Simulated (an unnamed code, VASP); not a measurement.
# Cross-check of HfO2 between VASP and the unnamed code

One calculation is typed for both programs; each brings its own data sets. How far apart do they land? The cell is taken from a series of runs on this material, whose earlier steps may have relaxed, scaled, displaced or heated it; both programs get it as it stands.

Main program and level: unnamed code; plane waves, with VASP 6.6.1 beside it; PBE.

### 1. The structure

The cell holds 3 atoms: 1 Hf and 2 O. Its edges and angles: a = 3.087 Å, b = 3.087 Å, c = 28.700 Å, α = 90.0°, β = 90.0°, γ = 120.0°. Vacuum lies along c.

### 2. VASP: zone-centre phonons, PBE, pair 1

Second derivatives magnify differences that forces hide, and they need a tight electronic threshold.

Lines of VASP's logs that name or quote its potential files are left out.

Contents of INCAR:

```
SYSTEM = HfO2
PREC = Accurate
ENCUT = 600
EDIFF = 1E-08
NELM = 120
ISMEAR = 0
SIGMA = 0.01
LREAL = .FALSE.
ALGO = Normal
GGA = PE
NBANDS = 17
LASPH = .TRUE.
LORBIT = 11
LWAVE = .FALSE.
LCHARG = .FALSE.
ISIF = 2
LDIPOL = .TRUE.
IDIPOL = 3
DIPOL = 0.5 0.5 0.348
LVHAR = .TRUE.
IBRION = 8
GGA_COMPAT = .FALSE.
EFERMI = MIDGAP
NELMDL = -8
KPAR = 2
```

Contents of POSCAR:

```
HfO2
1.0
    3.0869636377      0.0000000000      0.0000000000
   -1.5434818188      2.6733889308      0.0000000000
    0.0000000000      0.0000000000     28.7000000000
Hf O
1 2
Direct
    0.3333333333      0.6666666667      0.3484320557
    0.6666666666      0.3333333334      0.3892067657
    0.6666666666      0.3333333334      0.3076573458
```

Contents of KPOINTS:

```
Automatic mesh
0
Gamma
12 12 1
0 0 0
```

Potentials, in the order of the species: Hf_pv and O (PBE family, release 64).

The run is started by

```
$ mpirun -np 2 vasp_std
```

Numbers of over 12 decimals in the logs are rounded to 6 here.

Output:

```text
[banner, memory and clock lines left out]
running    2 mpi-ranks, on    1 nodes
 distrk:  each k-point on    1 cores,    2 groups
 distr:  one band on    1 cores,    1 groups

 POSCAR found type information on POSCAR HfO
 POSCAR found :  2 types and       3 ions
 LDA part: xc-table for (Slater+PW92), standard interpolation
 POSCAR, INCAR and KPOINTS ok, starting setup
 FFT: planning ... GRIDC
 FFT: planning ... GRID_SOFT
 FFT: planning ... GRID
 WAVECAR not read
 entering main loop
       N       E                     dE             d eps       ncg     rms          rms(c)
DAV:   1     0.152543926792E+03    0.15254E+03   -0.11055E+04   806   0.108E+03
DAV:   2    -0.125586817555E+02   -0.16510E+03   -0.15748E+03   922   0.224E+02
DAV:   3    -0.332654367857E+02   -0.20707E+02   -0.20641E+02   792   0.830E+01
DAV:   4    -0.335886813106E+02   -0.32324E+00   -0.32195E+00   964   0.116E+01
DAV:   5    -0.335919529068E+02   -0.32716E-02   -0.32668E-02   898   0.111E+00
DAV:   6    -0.335920221556E+02   -0.69249E-04   -0.69208E-04   946   0.156E-01
DAV:   7    -0.335920245476E+02   -0.23920E-05   -0.23913E-05   923   0.274E-02
DAV:   8    -0.335920246458E+02   -0.98225E-07   -0.98270E-07   963   0.538E-03    0.512E+01
DAV:   9    -0.284165417818E+02    0.51755E+01   -0.25879E+01   721   0.350E+01    0.480E+01
DAV:  10    -0.281895354115E+02    0.22701E+00   -0.17821E+00   763   0.987E+00    0.315E+01
DAV:  11    -0.281574077977E+02    0.32128E-01   -0.31822E-01   790   0.485E+00    0.651E+00
DAV:  12    -0.281396398581E+02    0.17768E-01   -0.44484E-02   732   0.162E+00    0.167E+00
DAV:  13    -0.281394953328E+02    0.14453E-03   -0.34545E-03   939   0.428E-01    0.559E-01
DAV:  14    -0.281394978356E+02   -0.25029E-05   -0.83503E-05   858   0.713E-02    0.200E-01
[...]
DAV:  21    -0.281398812854E+02   -0.24960E-04   -0.11515E-06   830   0.301E-03    0.147E-03
DAV:  22    -0.281398878950E+02   -0.66096E-05   -0.13607E-07   929   0.105E-03    0.775E-04
DAV:  23    -0.281398940106E+02   -0.61156E-05   -0.25295E-07   851   0.121E-03    0.220E-04
DAV:  24    -0.281398953607E+02   -0.13502E-05   -0.12396E-08   802   0.358E-04    0.399E-04
DAV:  25    -0.281398966552E+02   -0.12945E-05   -0.23683E-08   759   0.398E-04    0.235E-04
DAV:  26    -0.281398968627E+02   -0.20750E-06   -0.16457E-09   786   0.151E-04    0.310E-05
DAV:  27    -0.281398969321E+02   -0.69433E-07    0.45387E-11   548   0.756E-05    0.157E-05
DAV:  28    -0.281398969389E+02   -0.67896E-08    0.33458E-10   531   0.243E-05
   1 F= -.28139897E+02 E0= -.28139897E+02  d E =0.000000E+00
 Linear response reoptimize wavefunctions to high precision
DAV:   1    -0.281398969547E+02   -0.15723E-07    0.30440E-10   619   0.423E-05
DAV:   2    -0.281398969547E+02   -0.50932E-10    0.38214E-10   529   0.589E-06
 Linear response DOF=           4
 Linear response progress:
  Degree of freedom:   1/  4
       N       E                     dE             d eps       ncg     rms          rms(c)
RMM:   1    -0.215961089014E+00   -0.21596E+00    0.28322E+00  2950   0.103E+01
RMM:   2    -0.209389538629E+00    0.65716E-02   -0.29120E-02  3937   0.118E+00    0.108E+00
RMM:   3    -0.208706371400E+00    0.68317E-03   -0.94324E-04  4749   0.179E-01    0.617E-01
RMM:   4    -0.207922424831E+00    0.78395E-03   -0.21082E-04  5254   0.999E-02    0.185E-01
RMM:   5    -0.207704209469E+00    0.21822E-03   -0.12417E-04  5356   0.322E-02    0.234E-02
RMM:   6    -0.207711888234E+00   -0.76788E-05   -0.21991E-05  5220   0.115E-02    0.210E-02
RMM:   7    -0.207708696347E+00    0.31919E-05   -0.12755E-05  5789   0.305E-03    0.185E-02
RMM:   8    -0.207694666085E+00    0.14030E-04    0.34960E-06  5131   0.243E-03    0.101E-02
RMM:   9    -0.207698204709E+00   -0.35386E-05   -0.27295E-06  5221   0.930E-04    0.182E-03
RMM:  10    -0.207697880736E+00    0.32397E-06   -0.14867E-06  5795   0.319E-04    0.814E-04
RMM:  11    -0.207697748148E+00    0.13259E-06   -0.63266E-07  5397   0.139E-04    0.116E-04
RMM:  12    -0.207697847218E+00   -0.99070E-07   -0.40990E-07  5641   0.710E-05    0.139E-04
RMM:  13    -0.207697838631E+00    0.85868E-08   -0.11543E-07  5622   0.389E-05    0.759E-05
RMM:  14    -0.207697843295E+00   -0.46637E-08   -0.45106E-08  5257   0.286E-05    0.302E-05
 first order change of Fermi-energy  -0.68722E-04
 force on displaced ion       1 direction 1 : -13.767   0.001   0.000
 Linear response progress:
  Degree of freedom:   2/  4
       N       E                     dE             d eps       ncg     rms          rms(c)
RMM:   1    -0.304896550853E+00   -0.30490E+00    0.22084E+00   898   0.919E+00
RMM:   2    -0.302220527502E+00    0.26760E-02   -0.34388E-02  1019   0.125E+00    0.495E-01
RMM:   3    -0.293262658707E+00    0.89579E-02   -0.26511E-02  1137   0.776E-01    0.624E-01
RMM:   4    -0.288674069546E+00    0.45886E-02   -0.41637E-03  1097   0.388E-01    0.362E-01
RMM:   5    -0.287104237781E+00    0.15698E-02   -0.26589E-03  1227   0.292E-01    0.246E-01
RMM:   6    -0.287307114242E+00   -0.20288E-03   -0.39102E-03  1295   0.333E-01    0.416E-02
RMM:   7    -0.287264645461E+00    0.42469E-04   -0.25279E-04  1199   0.941E-02    0.277E-02
RMM:   8    -0.287464411245E+00   -0.19977E-03   -0.16930E-05  1213   0.311E-02    0.244E-02
RMM:   9    -0.287579962294E+00   -0.11555E-03   -0.24886E-05  1204   0.205E-02    0.912E-03
RMM:  10    -0.287605956363E+00   -0.25994E-04   -0.22987E-05  1279   0.661E-03    0.690E-03
RMM:  11    -0.287724663640E+00   -0.11871E-03   -0.16826E-05  1237   0.120E-02    0.410E-03
RMM:  12    -0.287726256563E+00   -0.15929E-05    0.12993E-06  1239   0.401E-03    0.197E-03
RMM:  13    -0.287733157769E+00   -0.69012E-05   -0.25977E-06  1212   0.353E-03    0.171E-03
RMM:  14    -0.287730867866E+00    0.22899E-05   -0.41511E-06  1350   0.776E-04    0.121E-03
[...]
RMM:  21    -0.287705240816E+00    0.25282E-06    0.65282E-08  1271   0.638E-05    0.501E-06
RMM:  22    -0.287705192526E+00    0.48290E-07    0.17755E-07  1245   0.473E-05    0.301E-06
RMM:  23    -0.287705262156E+00   -0.69629E-07   -0.87289E-08  1236   0.315E-05    0.291E-06
RMM:  24    -0.287705337401E+00   -0.75245E-07    0.14090E-07  1263   0.284E-05    0.109E-06
RMM:  25    -0.287705373607E+00   -0.36206E-07   -0.29822E-08  1260   0.256E-05    0.890E-07
RMM:  26    -0.287705431340E+00   -0.57733E-07   -0.29121E-08  1183   0.257E-05    0.555E-07
RMM:  27    -0.287705445574E+00   -0.14234E-07    0.61567E-08  1152   0.245E-05    0.630E-07
RMM:  28    -0.287705447748E+00   -0.21744E-08    0.28146E-08  1122   0.243E-05    0.284E-07
 first order change of Fermi-energy   0.90827E-01
 force on displaced ion       1 direction 3 :   0.000  -0.000 -35.650
 Linear response progress:
  Degree of freedom:   3/  4
       N       E                     dE             d eps       ncg     rms          rms(c)
RMM:   1    -0.360280696768E+00   -0.36028E+00    0.30519E-01  5821   0.384E+00
RMM:   2    -0.357332405577E+00    0.29483E-02   -0.84656E-03  3842   0.630E-01    0.625E-01
RMM:   3    -0.358670621753E+00   -0.13382E-02   -0.73379E-04  3834   0.181E-01    0.374E-01
RMM:   4    -0.361098295891E+00   -0.24277E-02   -0.69791E-04  3801   0.184E-01    0.306E-02
RMM:   5    -0.360776638347E+00    0.32166E-03   -0.40464E-05  4211   0.361E-02    0.210E-02
RMM:   6    -0.360656083551E+00    0.12055E-03   -0.34802E-06  4251   0.131E-02    0.107E-02
RMM:   7    -0.360661256051E+00   -0.51725E-05   -0.41125E-07  4503   0.364E-03    0.675E-03
RMM:   8    -0.360660859653E+00    0.39640E-06    0.83670E-08  4788   0.102E-03    0.441E-03
RMM:   9    -0.360663157851E+00   -0.22982E-05    0.25180E-07  4679   0.583E-04    0.211E-03
RMM:  10    -0.360664381702E+00   -0.12239E-05    0.12681E-07  4687   0.488E-04    0.463E-04
RMM:  11    -0.360663812512E+00    0.56919E-06    0.31771E-07  4658   0.122E-04    0.655E-05
RMM:  12    -0.360663835511E+00   -0.22999E-07   -0.35945E-08  4900   0.499E-05    0.528E-05
RMM:  13    -0.360663893704E+00   -0.58193E-07   -0.14873E-08  4945   0.340E-05    0.198E-05
RMM:  14    -0.360663907191E+00   -0.13487E-07    0.24937E-10  4673   0.311E-05    0.120E-05
RMM:  15    -0.360663929844E+00   -0.22653E-07   -0.64652E-09  4594   0.290E-05    0.157E-06
RMM:  16    -0.360663929220E+00    0.62439E-09    0.12805E-08  4000   0.281E-05    0.873E-07
 first order change of Fermi-energy  -0.81706E-04
 force on displaced ion       2 direction 1 :  -2.719   0.004   0.003
 Linear response progress:
  Degree of freedom:   4/  4
       N       E                     dE             d eps       ncg     rms          rms(c)
RMM:   1    -0.418884693128E+00   -0.41888E+00    0.23717E-01  1572   0.407E+00
RMM:   2    -0.390838993027E+00    0.28046E-01   -0.13076E-02  1058   0.798E-01    0.805E-01
RMM:   3    -0.391263396551E+00   -0.42440E-03   -0.76729E-03   977   0.474E-01    0.514E-01
RMM:   4    -0.391472001956E+00   -0.20861E-03   -0.42714E-03   984   0.366E-01    0.316E-01
RMM:   5    -0.391766874735E+00   -0.29487E-03   -0.97810E-04  1006   0.177E-01    0.403E-02
RMM:   6    -0.391637011220E+00    0.12986E-03   -0.28112E-05  1069   0.308E-02    0.358E-02
RMM:   7    -0.391644554048E+00   -0.75428E-05   -0.52181E-06  1093   0.140E-02    0.113E-02
RMM:   8    -0.391652097793E+00   -0.75437E-05   -0.25844E-08  1102   0.374E-03    0.610E-03
RMM:   9    -0.391668390879E+00   -0.16293E-04   -0.55729E-07  1112   0.283E-03    0.247E-03
RMM:  10    -0.391689363179E+00   -0.20972E-04   -0.66025E-07  1182   0.274E-03    0.109E-03
RMM:  11    -0.391695906298E+00   -0.65431E-05   -0.32824E-07  1195   0.119E-03    0.781E-04
RMM:  12    -0.391700641211E+00   -0.47349E-05   -0.70207E-07  1205   0.183E-03    0.962E-04
RMM:  13    -0.391698009096E+00    0.26321E-05   -0.19111E-06  1234   0.806E-04    0.457E-04
RMM:  14    -0.391694940931E+00    0.30682E-05   -0.19255E-06  1227   0.410E-04    0.321E-04
RMM:  15    -0.391692590329E+00    0.23506E-05   -0.16609E-06  1235   0.254E-04    0.609E-05
RMM:  16    -0.391690899728E+00    0.16906E-05   -0.82639E-07  1228   0.159E-04    0.349E-05
RMM:  17    -0.391689988083E+00    0.91164E-06   -0.32086E-07  1221   0.115E-04    0.576E-05
RMM:  18    -0.391689441614E+00    0.54647E-06   -0.11511E-07  1219   0.882E-05    0.102E-05
RMM:  19    -0.391689356118E+00    0.85496E-07   -0.77018E-08  1213   0.514E-05    0.447E-06
RMM:  20    -0.391689317251E+00    0.38867E-07    0.42249E-08  1194   0.575E-05    0.815E-06
RMM:  21    -0.391689371948E+00   -0.54697E-07   -0.11400E-07  1173   0.442E-05    0.239E-06
RMM:  22    -0.391689406712E+00   -0.34765E-07   -0.70888E-08  1183   0.354E-05    0.121E-06
RMM:  23    -0.391689448791E+00   -0.42078E-07   -0.73336E-08  1163   0.346E-05    0.326E-07
RMM:  24    -0.391689455892E+00   -0.71018E-08   -0.51640E-08  1118   0.300E-05    0.218E-07
 first order change of Fermi-energy  -0.23426E+01
 force on displaced ion       2 direction 3 :  -0.000   0.000 -19.696
 Linear response finished
```

Parts of OUTCAR (step 2):

```text
ion  position               nearest neighbor table
   1  0.333  0.667  0.348-   3 2.13   3 2.13   3 2.13   2 2.13   2 2.13   2 2.13
   2  0.667  0.333  0.389-   1 2.13   1 2.13   1 2.13
   3  0.667  0.333  0.308-   1 2.13   1 2.13   1 2.13

  LATTYP: Found a hexagonal cell.
 ALAT       =     3.0869636377
 C/A-ratio  =     9.2971616670

 Subroutine GETGRP returns: Found 12 space group operations
 (whereof  6 operations were pure point group operations)

The static configuration has the point symmetry C_3v.
 The point group associated with its full space group is D_3h.

 Found     19 irreducible k-points:

   k-points           NKPTS =     19   k-points in BZ     NKDIM =     19   number of bands    NBANDS=     17

   dimension x,y,z NGX =    28 NGY =   28 NGZ =  240
   dimension x,y,z NGXF=    56 NGYF=   56 NGZF=  480

   ENCUT  =  600.0 eV  44.10 Ry    6.64 a.u.   6.17  6.17 57.32*2*pi/ulx,y,z

   NELECT =      22.0000    total number of electrons

 k-points in reciprocal lattice and weights: Automatic mesh
   0.00000000  0.00000000  0.00000000       0.007
   0.08333333  0.00000000  0.00000000       0.042
   0.16666667  0.00000000  0.00000000       0.042
   0.25000000  0.00000000  0.00000000       0.042
   0.33333333  0.00000000  0.00000000       0.042
   0.41666667 -0.00000000  0.00000000       0.042
   0.50000000  0.00000000  0.00000000       0.021
   0.08333333  0.08333333  0.00000000       0.042
   0.16666667  0.08333333  0.00000000       0.083
[...]
0.33333333  0.25000000  0.00000000       0.083
   0.33333333  0.33333333  0.00000000       0.014

 dipolmoment           0.000000      0.000000     -0.000000 electrons x Angstroem

 average (electrostatic) potential at core
       1 -47.9873       2 -80.3182       3 -80.3182

  Total        0.7492949      0.7492949     -0.4598303      0.0000000      0.0000000      0.0000000
  in kB        5.0685978      5.0685978     -3.1105171      0.0000000      0.0000000      0.0000000
  external PRESSURE =       2.3422262 kB  Pullay stress =       0.0000000 kB

  energy-cutoff  :      600.00
  volume of cell :      236.85
      direct lattice vectors                 reciprocal lattice vectors
     3.086963638  0.000000000  0.000000000     0.323942915  0.187028529  0.000000000
    -1.543481819  2.673388931  0.000000000     0.000000000  0.374057059  0.000000000
     0.000000000  0.000000000 28.700000000     0.000000000  0.000000000  0.034843206

 POSITION                                       TOTAL-FORCE (eV/Angst)
 -----------------------------------------------------------------------------------
     -0.00000      1.78226     10.00000        -0.000000      0.000000      0.000000
      1.54348      0.89113     11.17023         0.000000     -0.000000     -0.160609
      1.54348      0.89113      8.82977         0.000000      0.000000      0.160609
 -----------------------------------------------------------------------------------
    total drift:                                0.000001     -0.000000     -0.000135

 Eigenvectors and eigenvalues of the dynamical matrix
 ----------------------------------------------------

   1 f  =   20.482253 THz   128.693790 2PiTHz  683.214413 cm-1    84.707753 meV
             X         Y         Z           dx          dy          dz
     -0.000000  1.782259 10.000000    -0.000000    0.000000    0.000000
      1.543482  0.891130 11.170234     0.000000    0.000000   -0.707107
      1.543482  0.891130  8.829766     0.000000   -0.000000    0.707107

   2 f  =   15.250546 THz    95.822005 2PiTHz  508.703448 cm-1    63.071161 meV
             X         Y         Z           dx          dy          dz
     -0.000000  1.782259 10.000000    -0.000000   -0.000000    0.463849
      1.543482  0.891130 11.170234     0.000000    0.000000   -0.626436
      1.543482  0.891130  8.829766     0.000000    0.000000   -0.626436

   3 f  =   11.129681 THz    69.929848 2PiTHz  371.246199 cm-1    46.028642 meV
             X         Y         Z           dx          dy          dz
     -0.000000  1.782259 10.000000    -0.294406   -0.255952    0.000000
      1.543482  0.891130 11.170234     0.491354    0.427175   -0.000000
      1.543482  0.891130  8.829766     0.491354    0.427175    0.000000

   4 f  =   11.129681 THz    69.929848 2PiTHz  371.246199 cm-1    46.028642 meV
             X         Y         Z           dx          dy          dz
     -0.000000  1.782259 10.000000     0.255952   -0.294406   -0.000000
      1.543482  0.891130 11.170234    -0.427175    0.491354    0.000000
      1.543482  0.891130  8.829766    -0.427175    0.491354    0.000000

   5 f/i=    0.002484 THz     0.015610 2PiTHz    0.082873 cm-1     0.010275 meV
             X         Y         Z           dx          dy          dz
     -0.000000  1.782259 10.000000    -0.202221   -0.898287   -0.000000
      1.543482  0.891130 11.170234    -0.060583   -0.269115   -0.000000
      1.543482  0.891130  8.829766    -0.060583   -0.269115   -0.000000

   6 f/i=    0.002484 THz     0.015610 2PiTHz    0.082873 cm-1     0.010275 meV
             X         Y         Z           dx          dy          dz
     -0.000000  1.782259 10.000000    -0.898287    0.202221   -0.000000
      1.543482  0.891130 11.170234    -0.269115    0.060583   -0.000000
      1.543482  0.891130  8.829766    -0.269115    0.060583   -0.000000

   7 f/i=    1.250383 THz     7.856391 2PiTHz   41.708303 cm-1     5.171168 meV
             X         Y         Z           dx          dy          dz
     -0.000000  1.782259 10.000000    -0.000000   -0.000000    0.885914
      1.543482  0.891130 11.170234    -0.000000   -0.000000    0.327991
      1.543482  0.891130  8.829766    -0.000000   -0.000000    0.327991

   8 f/i=    4.686218 THz    29.444374 2PiTHz  156.315394 cm-1    19.380630 meV
             X         Y         Z           dx          dy          dz
     -0.000000  1.782259 10.000000     0.000000    0.000000   -0.000000
      1.543482  0.891130 11.170234     0.463929   -0.533638    0.000000
      1.543482  0.891130  8.829766    -0.463929    0.533638   -0.000000

   9 f/i=    4.686218 THz    29.444374 2PiTHz  156.315394 cm-1    19.380630 meV
             X         Y         Z           dx          dy          dz
     -0.000000  1.782259 10.000000     0.000000   -0.000000    0.000000
      1.543482  0.891130 11.170234     0.533638    0.463929    0.000000
      1.543482  0.891130  8.829766    -0.533638   -0.463929    0.000000

 ELASTIC MODULI CONTR FROM IONIC RELAXATION (kBar)
 Direction    XX          YY          ZZ          XY          YZ          ZX
 --------------------------------------------------------------------------------
 XX         -27.6222    -21.6389   -112.9345     -0.0000      0.0000     -0.0000
 YY         -21.6389    -27.6222   -112.9345     -0.0000     -0.0000     -0.0000
 ZZ        -112.9345   -112.9345   -517.8203     -0.0000      0.0000     -0.0000
 XY          -0.0000     -0.0000     -0.0000     -2.9916     -0.0000     -0.0000
 YZ           0.0000      0.0000      0.0000      0.0000     -0.0000     -0.0000
 ZX          -0.0000     -0.0000     -0.0000     -0.0000     -0.0000      0.0000
 --------------------------------------------------------------------------------

 vacuum level on the upper side and lower side of the slab         1.688         1.688
```

The gap is read on the k-mesh alone, so it is an upper bound where the band edges lie off the mesh. Energies printed during the response cycles are not total energies of the cell. Harder data sets than Hf_pv exist (the GW ones), and pressures, volumes and forces can shift noticeably with them.

### Going back: the dipole correction in a response run

The input of VASP's phonon run in step 2 combines linear response (IBRION = 8) with the dipole correction (LDIPOL). VASP doesn't warn of that, but in this version the combination can spoil the modes that move atoms along the normal. The modes show it: a free slab can be moved in any direction at no cost, so three of them must be zero, yet only two lie within 10 cm⁻¹ of zero.

The rerun leaves the dipole correction out. Changes to INCAR:

```diff
-LDIPOL = .TRUE.
-IDIPOL = 3
-DIPOL = 0.5 0.5 0.348
-LVHAR = .TRUE.
-KPAR = 2
+KPAR = 4
```

KPAR shares the k points among the ranks. Before and after:

| run | LDIPOL |
| --- | --- |
| first run | on |
| rerun | off |
| finite displacements | on |

The modes in cm⁻¹, with imaginary ones negative and each column sorted, so that a row need not be the same vibration throughout:

| no. | first run | rerun | finite displacements |
| --- | --- | --- | --- |
| 1 | -156.3 | -156.3 | -156.7 |
| 2 | -156.3 | -156.3 | -156.7 |
| 3 | -41.7 | -0.1 | 0.0 |
| 4 | -0.1 | -0.1 | 0.0 |
| 5 | -0.1 | 0.0 | 0.0 |
| 6 | 371.2 | 371.2 | 371.3 |
| 7 | 371.2 | 371.2 | 371.3 |
| 8 | 508.7 | 545.7 | 550.6 |
| 9 | 683.2 | 682.6 | 682.5 |

Finite displacements (IBRION = 6) are an independent check, and do work with the dipole correction. Row by row, the rerun and that check differ by at most 4.9 cm⁻¹. The first run was on 2 MPI ranks of Intel Xeon 6975P-C (Granite Rapids), shared host. The new runs used another build of VASP 6.6.1, on 4 MPI ranks of AMD EPYC (Zen 4) in a virtual machine, shared host.

Row by row, the first run and the rerun differ most at no. 3 (-41.7 against -0.1 cm⁻¹) and no. 8 (508.7 against 545.7 cm⁻¹). The new values replace the first ones. The other numbers above are still those of the first settings.

[end of part 1 of 2]

[Lines on the potential files, build, host, timing and source positions are cut from VASP's logs without a mark.]

[Logs are printed without paths, hosts, clocks, repeated set-up lines and the standing remarks that a program may print on its own settings, such as how far it seeks lower states.]

[Hosts, paths, dates, database ids (printed as entryN), source tags and the programs' standing remarks are cut or masked in the printed files.]

[VASP runs that did not converge can be left out without a line of their own.]
